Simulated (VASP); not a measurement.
# TePb (Fm-3m) in VASP: further runs

The runs below take TePb through G0W0 quasiparticle levels, with PBE.

Everything below comes from runs of VASP 6.6.1. Logs are shortened: lines on timing, memory, paths and dates and some standing lists are left out, and cuts for length are marked.

**1. The cell of the first run**

The structure is cubic, space group Fm-3m (No. 225). Conventional cell: a = 6.536 Å, b = 6.536 Å, c = 6.536 Å, α = 90.00°, β = 90.00°, γ = 90.00°. Pb (site symmetry m-3m) has 6 Te at 3.27 Å within 4.3 Å. Within 4.3 Å of Te (site symmetry m-3m) lie 6 Pb at 3.27 Å.

**2. G0W0 quasiparticle levels, PBE**

File POSCAR:

```
TePb
1.0
    0.0000000000      3.2678368418      3.2678368418
    3.2678368418      0.0000000000      3.2678368418
    3.2678368418      3.2678368418      0.0000000000
Pb Te
1 1
Direct
    0.0000000000      0.0000000000      0.0000000000
    0.5000000000      0.5000000000      0.5000000000
```

File INCAR.step1:

```
SYSTEM = TePb
PREC = Accurate
ENCUT = 500
EDIFF = 1E-8
ISMEAR = 0
SIGMA = 0.01
LREAL = .False.
LASPH = .True.
NELM = 100
ALGO = Normal
LWAVE = .True.
LCHARG = .False.
GGA = PE
```

File INCAR.step2:

```
SYSTEM = TePb
PREC = Accurate
ENCUT = 500
EDIFF = 1E-8
ISMEAR = 0
SIGMA = 0.01
LREAL = .False.
LASPH = .True.
NELM = 1
ALGO = Exact
LWAVE = .True.
LCHARG = .False.
GGA = PE
NBANDS = 101
LOPTICS = .True.
ISTART = 1
```

File INCAR.step3:

```
SYSTEM = TePb
PREC = Accurate
ENCUT = 500
EDIFF = 1E-8
ISMEAR = 0
SIGMA = 0.01
LREAL = .False.
LASPH = .True.
ALGO = EVGW0
LWAVE = .False.
LCHARG = .False.
GGA = PE
NELMGW = 1
NBANDS = 101
ENCUTGW = 110.0
NOMEGA = 48
PRECFOCK = Fast
ISTART = 1
NBANDSGW = 19
```

File KPOINTS:

```
regular mesh
0
Gamma
  2 2 2
  0 0 0
```

Potentials or basis: VASP PAW PBE potentials, release 64 (Pb_d_GW, Te_GW).

Started as:

```console
> cat potpaw_PBE.64/Pb_d_GW/POTCAR potpaw_PBE.64/Te_GW/POTCAR > POTCAR
> cp INCAR.step1 INCAR
> mpirun -np 1 vasp_std > vasp.out
> cp INCAR.step2 INCAR
> mpirun -np 1 vasp_std > vasp.out
> cp INCAR.step3 INCAR
> mpirun -np 1 vasp_std > vasp.out
```

OUTCAR:

```text
SYSTEM = TePb
   PREC = Accurate
   ENCUT = 500
   EDIFF = 1E-8
   ISMEAR = 0
   LREAL = .False.
   LASPH = .True.
   GGA = PE
   NELMGW = 1
   ENCUTGW = 110.0
   PRECFOCK = Fast
   ISTART = 1

 ion  position               nearest neighbor table
   1  0.000  0.000  0.000-   2 3.27   2 3.27   2 3.27   2 3.27   2 3.27   2 3.27
   2  0.500  0.500  0.500-   1 3.27   1 3.27   1 3.27   1 3.27   1 3.27   1 3.27

  LATTYP: Found a face centered cubic cell.
 ALAT       =     6.5356736836

  Lattice vectors:

 A1 = (   0.0000000000,   3.2678368418,   3.2678368418)
 A2 = (   3.2678368418,   0.0000000000,   3.2678368418)
 A3 = (   3.2678368418,   3.2678368418,   0.0000000000)

Analysis of symmetry for initial positions (statically):
=====================================================================
 Subroutine PRICEL returns:
 Original cell was already a primitive cell.

 Routine SETGRP: Setting up the symmetry group for a
 face centered cubic supercell.

 Subroutine GETGRP returns: Found 48 space group operations
 (whereof 48 operations were pure point group operations)
 out of a pool of 48 trial point group operations.

The static configuration has the point symmetry O_h .

Analysis of symmetry for dynamics (positions and initial velocities):
=====================================================================
 Subroutine PRICEL returns:
 Original cell was already a primitive cell.

 Routine SETGRP: Setting up the symmetry group for a
 face centered cubic supercell.

 Subroutine GETGRP returns: Found 48 space group operations
 (whereof 48 operations were pure point group operations)
 out of a pool of 48 trial point group operations.

The dynamic configuration has the point symmetry O_h .

 Subroutine INISYM returns: Found 48 space group operations
 (whereof 48 operations are pure point group operations),
 and found     1 'primitive' translations

----------------------------------------------------------------------------------------

                                     Primitive cell

  volume of cell :      69.7929

  direct lattice vectors                    reciprocal lattice vectors
     0.000000000  3.267836842  3.267836842    -0.153006415  0.153006415  0.153006415
     3.267836842  0.000000000  3.267836842     0.153006415 -0.153006415  0.153006415
     3.267836842  3.267836842  0.000000000     0.153006415  0.153006415 -0.153006415

  length of vectors
     4.621419181  4.621419181  4.621419181     0.265014885  0.265014885  0.265014885

  position of ions in fractional coordinates (direct lattice)
     0.000000000  0.000000000  0.000000000
     0.500000000  0.500000000  0.500000000

  ion indices of the primitive-cell ions
   primitive index   ion index
                 1           1
                 2           2

----------------------------------------------------------------------------------------

 KPOINTS: regular mesh

Automatic generation of k-mesh.
 Grid dimensions read from file:
 generate k-points for:    2    2    2

 Generating k-lattice:

  Cartesian coordinates                     Fractional coordinates (reciprocal lattice)
    -0.076503208  0.076503208  0.076503208     0.500000000  0.000000000  0.000000000
     0.076503208 -0.076503208  0.076503208     0.000000000  0.500000000  0.000000000
     0.076503208  0.076503208 -0.076503208     0.000000000  0.000000000  0.500000000

  Length of vectors
     0.132507442  0.132507442  0.132507442

  Shift w.r.t. Gamma in fractional coordinates (k-lattice)
     0.000000000  0.000000000  0.000000000

 Subroutine IBZKPT returns following result:
 ===========================================

 Found      3 irreducible k-points:

 Following reciprocal coordinates:
            Coordinates               Weight
  0.000000  0.000000  0.000000      1.000000
  0.500000  0.000000  0.000000      4.000000
  0.500000  0.500000  0.000000      3.000000
   k-points           NKPTS =      3   k-points in BZ     NKDIM =      8   number of bands    NBANDS=    101
   number of dos      NEDOS =    301   number of ions     NIONS =      2
   total plane-waves  NPLWV =  46656
   dimension x,y,z NGX =    36 NGY =   36 NGZ =   36
   dimension x,y,z NGXF=    72 NGYF=   72 NGZF=   72
   ions per type =               1   1
   NGX,Y,Z   is equivalent  to a cutoff of  12.95, 12.95, 12.95 a.u.
   NGXF,Y,Z  is equivalent  to a cutoff of  25.90, 25.90, 25.90 a.u.
 SYSTEM =  TePb
   PREC   = accura    normal or accurate (medium, high low for compatibility)
   ISTART =      1    job   : 0-new  1-cont  2-samecut
   ICHARG =      0    charge: 1-file 2-atom 10-const
   ISPIN  =      1    spin polarized calculation?
   LNONCOLLINEAR =      F non collinear calculations
   LSORBIT =      F    spin-orbit coupling
   LASPH  =      T    aspherical Exc in radial PAW
   ENCUT  =  500.0 eV  36.75 Ry    6.06 a.u.   8.43  8.43  8.43*2*pi/ulx,y,z
   NELM   =     60;   NELMIN=  2; NELMDL=  0     # of ELM steps
   EDIFF  = 0.1E-07   stopping-criterion for ELM
   LREAL  =      F    real-space projection
   EDIFFG = 0.1E-06   stopping-criterion for IOM
   NSW    =      0    number of steps for IOM
   IBRION =     -1    ionic relax: 0-MD 1-quasi-New 2-CG
   NFREE  =      0    steps in history (QN), initial steepest desc. (CG)
   ISIF   =      0    stress and relaxation
   ISYM   =      3    0-nonsym 1-usesym 2-fastsym
   POTIM  = 0.5000    time-step for ionic-motion
   TEBEG  =    0.0;   TEEND  =   0.0 temperature during run
   PSTRESS=    0.0 pullay stress
   NELECT =      22.0000    total number of electrons
   NUPDOWN=      -1.0000    fix difference up-down
   EMIN   =  10.00;   EMAX   =-10.00  energy-range for DOS
   EFERMI =   0.00;   METHOD = LEGACY
   ISMEAR =     0;   SIGMA  =   0.01  broadening in eV -4-tet -1-fermi 0-gaus
   EFERMI_NEDOS =   21; number of points for ismear=-14 and -15
   IALGO  =     38    algorithm
   IMIX   =      4    mixing-type and parameters
     AMIX     =   0.40;   BMIX     =  1.00
     AMIX_MAG =   1.60;   BMIX_MAG =  1.00
  volume/ion in A,a.u.               =      34.90       235.49
  Fermi-wavevector in a.u.,A,eV,Ry     =   1.114154  2.105446 16.889455  1.241340
  Thomas-Fermi vector in A             =   2.250746
   LORBIT       =      0    0 simple, 1 ext, 2 COOP (PROOUT), +10 PAW based schemes
   GGA     = PE    functional components
   LHFCALC =     T    Hartree Fock is set to
   PRECFOCK=fast      Normal, Fast or Accurate (Low or Medium for compatibility)
   ENCUT4O =  -1.0   cutoff for four orbital integrals eV
   NKREDX  =     1    reduce k-point grid by
   NKREDY  =     1    reduce k-point grid by
   NKREDZ  =     1    reduce k-point grid by
   AEXX    =    1.0000 exact exchange contribution
   HFSCREEN=    0.0000 screening length (either q_TF or 0.3 A-1)
   HFSCREENC=   0.0000 screening length for correlation (either q_TF or 0.3 A-1)
   ENCUTFOCK=  -1.0 apply spherical cutoff to Coloumb kernel
   IVDW    =     0    specifies the selected vdW correction
   LEPSILON=     F    determine dielectric tensor
   LRPA    =     F    only Hartree local field effects (RPA)
   LRPAFORCE           =     F    calculate RPA forces
   ENCUTGW             = 110.0    cutoff for response function in eV
   ENCUTGWSOFT         =  88.0    soft cutoff for Coulomb kernel in GW response function in eV
   ENCUTLF             =  -1.0    cutoff for local field effects
   NELMGW              =     1    number of iterations in solving QP/BSE equation
   NELMHF              =     1    number of iterations in the inner HF iteration
   NKREDLFX            =     1    NKREDLFY  =   1   NKREDLFZ  =   1
 non-spin polarized calculation
 Gauss-broadening in eV      SIGMA  =   0.01
  energy-cutoff  :      500.00
  volume of cell :       69.79
 maximum number of plane-waves:      1807
 NGX is ok and might be reduce to    36
  NGX = 18; NGY = 18; NGZ = 18
   NGX = 17   NGY = 17   NGZ = 17
 maximum number of plane-waves:       190
 NGX is ok and might be reduce to    16

 QP shifts <psi_nk| G(iteration)W_0 |psi_nk>: iteration 1
 for sc-GW calculations column KS-energies equals QP-energies in previous step
 and V_xc(KS)=  KS-energies - (<T + V_ion + V_H > + <T+V_H+V_ion>^1  + <V_x>^1)

 k-point   1 :       0.0000    0.0000    0.0000
  band No.  KS-energies  QP-energies   sigma(KS)   V_xc(KS)     V^pw_x(r,r')   Z            occupation Imag(sigma)

      1    -135.9586    -163.0896     -28.7770       5.4444     -36.1981       0.7928       2.0000       1.0865
      2     -13.2739     -21.8120     -20.3167      -9.8446     -25.2890       0.8153       2.0000       0.9636
      3     -13.2739     -21.8120     -20.3167      -9.8446     -25.2890       0.8153       2.0000       0.9636
      4     -13.2739     -21.8120     -20.3167      -9.8446     -25.2890       0.8153       2.0000       0.9636
      5     -13.2701     -21.7791     -20.3592      -9.8762     -25.3712       0.8117       2.0000       0.9831
      6     -13.2701     -21.7791     -20.3592      -9.8762     -25.3712       0.8117       2.0000       0.9831
      7      -7.8385      -9.2947     -12.3425     -10.5769     -17.1531       0.8248       2.0000       1.8827
      8      -1.9573      -3.0123     -13.3262     -12.0505     -15.6623       0.8270       2.0000       0.7095
      9       2.7096       2.1422     -10.9953     -10.3056     -13.0764       0.8225       2.0000       0.4840
     10       2.7096       2.1422     -10.9953     -10.3056     -13.0764       0.8225       2.0000       0.4840
     11       2.7096       2.1422     -10.9953     -10.3056     -13.0764       0.8225       2.0000       0.4840
     12       7.6843       7.7890      -9.5505      -9.6754      -5.4878       0.8386       0.0000      -0.6964
     13       7.6843       7.7890      -9.5505      -9.6754      -5.4878       0.8386       0.0000      -0.6964
     14       7.6843       7.7890      -9.5505      -9.6754      -5.4878       0.8386       0.0000      -0.6964
     15       9.6464       9.5719      -7.7047      -7.6158      -3.4736       0.8367       0.0000      -0.6465
     16       9.6464       9.5719      -7.7047      -7.6158      -3.4736       0.8367       0.0000      -0.6465
     17       9.6464       9.5719      -7.7047      -7.6158      -3.4736       0.8367       0.0000      -0.6465
     18      11.2006      11.2567      -7.6397      -7.7061      -3.2582       0.8457       0.0000      -0.7106
     19      11.2077      11.2059      -6.1279      -6.1258      -1.5761       0.8423       0.0000      -0.7715

 k-point   2 :       0.5000    0.0000    0.0000
  band No.  KS-energies  QP-energies   sigma(KS)   V_xc(KS)     V^pw_x(r,r')   Z            occupation Imag(sigma)

      1    -135.9585    -163.1334     -28.7770       5.4456     -36.1981       0.7941       2.0000       1.0865
      2     -13.2835     -21.8186     -20.3406      -9.8685     -25.3512       0.8150       2.0000       0.9913
      3     -13.2835     -21.8186     -20.3406      -9.8685     -25.3512       0.8150       2.0000       0.9913
      4     -13.2715     -21.7929     -20.3196      -9.8444     -25.2898       0.8135       2.0000       0.9628
      5     -13.2576     -21.7968     -20.3529      -9.8571     -25.3314       0.8136       2.0000       0.9633
      6     -13.2576     -21.7968     -20.3529      -9.8571     -25.3314       0.8136       2.0000       0.9633
      7      -6.2649      -7.2304     -12.2849     -11.0938     -17.1160       0.8106       2.0000       1.7481
      8      -4.9068      -6.6593     -12.8466     -10.7483     -15.7906       0.8352       2.0000       1.0358
      9       3.2310       2.5828     -11.1217     -10.3307     -13.1975       0.8194       2.0000       0.4641
     10       3.2310       2.5828     -11.1217     -10.3307     -13.1975       0.8194       2.0000       0.4641
     11       3.8559       3.1676     -11.2598     -10.4289     -12.7811       0.8284       2.0000       0.3593
     12       4.5066       4.5314      -8.5920      -8.6217      -4.9069       0.8328       0.0000      -0.4783
     13       4.9361       4.8207      -9.1983      -9.0592      -5.6242       0.8303       0.0000      -0.4676
     14       4.9361       4.8207      -9.1983      -9.0592      -5.6242       0.8303       0.0000      -0.4676
     15      12.2001      12.3051      -7.5590      -7.6839      -2.9758       0.8409       0.0000      -0.8348
     16      12.8891      13.1750      -7.9966      -8.3359      -3.5162       0.8425       0.0000      -0.8198
     17      13.1115      13.5312      -7.9737      -8.4758      -3.4058       0.8359       0.0000      -0.7802
     18      13.1115      13.5312      -7.9737      -8.4758      -3.4058       0.8359       0.0000      -0.7802
     19      14.2375      14.3495      -7.6613      -7.7939      -2.7930       0.8443       0.0000      -0.9810

 k-point   3 :       0.5000    0.5000    0.0000
  band No.  KS-energies  QP-energies   sigma(KS)   V_xc(KS)     V^pw_x(r,r')   Z            occupation Imag(sigma)

      1    -135.9584    -163.0603     -28.7770       5.4460     -36.1981       0.7919       2.0000       1.0865
      2     -13.3147     -21.7995     -20.2664      -9.8790     -25.3176       0.8168       2.0000       1.0326
      3     -13.2819     -21.8050     -20.3012      -9.8402     -25.2714       0.8147       2.0000       0.9641
      4     -13.2607     -21.7882     -20.3744      -9.8792     -25.3870       0.8125       2.0000       0.9828
      5     -13.2522     -21.7737     -20.3512      -9.8525     -25.3193       0.8117       2.0000       0.9564
      6     -13.2522     -21.7737     -20.3512      -9.8525     -25.3193       0.8117       2.0000       0.9564
      7      -6.1208      -7.2976     -12.6481     -11.1902     -17.1777       0.8072       2.0000       1.5790
      8      -3.6975      -5.1532     -13.2144     -11.4491     -15.8538       0.8246       2.0000       0.8424
      9      -0.4262      -1.3286     -10.0188      -8.9368     -12.3541       0.8340       2.0000       0.6715
     10       1.2477       0.5325     -10.5035      -9.6360     -12.6708       0.8243       2.0000       0.5496
     11       1.2477       0.5325     -10.5035      -9.6360     -12.6708       0.8243       2.0000       0.5496
     12       7.1815       6.9137      -7.2505      -6.9305      -3.2740       0.8370       0.0000      -0.5558
     13       9.0981       9.3837      -9.9807     -10.3208      -5.8937       0.8398       0.0000      -0.7268
     14       9.0981       9.3837      -9.9807     -10.3208      -5.8937       0.8398       0.0000      -0.7268
     15      10.3888      10.8476     -10.1643     -10.7135      -6.0109       0.8354       0.0000      -0.7531
     16      13.9794      14.2184      -9.1425      -9.4272      -4.5545       0.8396       0.0000      -0.8355
     17      14.5179      14.8555      -8.2505      -8.6499      -3.5942       0.8454       0.0000      -0.8574
     18      14.6366      14.9455      -7.6071      -7.9730      -2.8831       0.8445       0.0000      -0.9470
     19      15.3083      15.8181      -7.1716      -7.7779      -2.2041       0.8408       0.0000      -0.9586
```

It took 1.9 min on 1 thread of Intel Xeon 8259CL, shared host; peak memory 0.61 GiB.

Results:

* Quasiparticle gap: 1.36 eV
* Least direct quasiparticle gap: 1.36 eV
* Band gap of the starting levels on the mesh: 0.65 eV
* Least direct gap of the starting levels on the mesh: 0.65 eV

Caveat: the k points lie up to 0.83 Å⁻¹ apart; screening cutoff and mesh are small and nothing is extrapolated, so the quasiparticle values aren't converged; spin-orbit coupling is left out, which moves the levels of the heavy elements.

[end of part 1 of 2]

Follow-up:

There is a warning in the output of one of the VASP runs behind these results (TePb, GW on PBE, 2×2×2 mesh):

```
Automatic setting of frequency mesh for GW failed. Frequency mesh
properly not suitable for determining QP energies. Consider
increasing number of kpoints.
```

The frequency grid, with NOMEGA = 48 and OMEGAMAX left to VASP, is too coarse for a Kohn–Sham gap of 0.65 eV. The warning speaks of k-points, but it appears when OMEGAMAX/NOMEGA is more than about half the Kohn–Sham gap, and a denser frequency grid ends it on the same k mesh.

So the calculation was run again with these lines in the INCAR, and nothing else changed:

```
NOMEGA = 112
OMEGAMAX = 30
```

The warning no longer appears. A third run, with NOMEGA = 208, tests whether that is enough.

|  | first run | second run | third run |
| --- | --- | --- | --- |
| quasiparticle gap (eV) | 1.36 | 1.05 | 1.04 |

The coarse grid made the gap 0.31 eV wider than the second run's. Refining further moves it by only 0.01 eV, so about 1.04 eV is the value to keep from these settings. The k mesh, the bands and the response cutoff are unchanged, so this says nothing about their convergence.

All runs used VASP 6.6.1, the later ones in a build with local bug fixes that don't change this comparison. The second took 62 s on one core of an Intel Xeon 6975P-C, on a shared host.
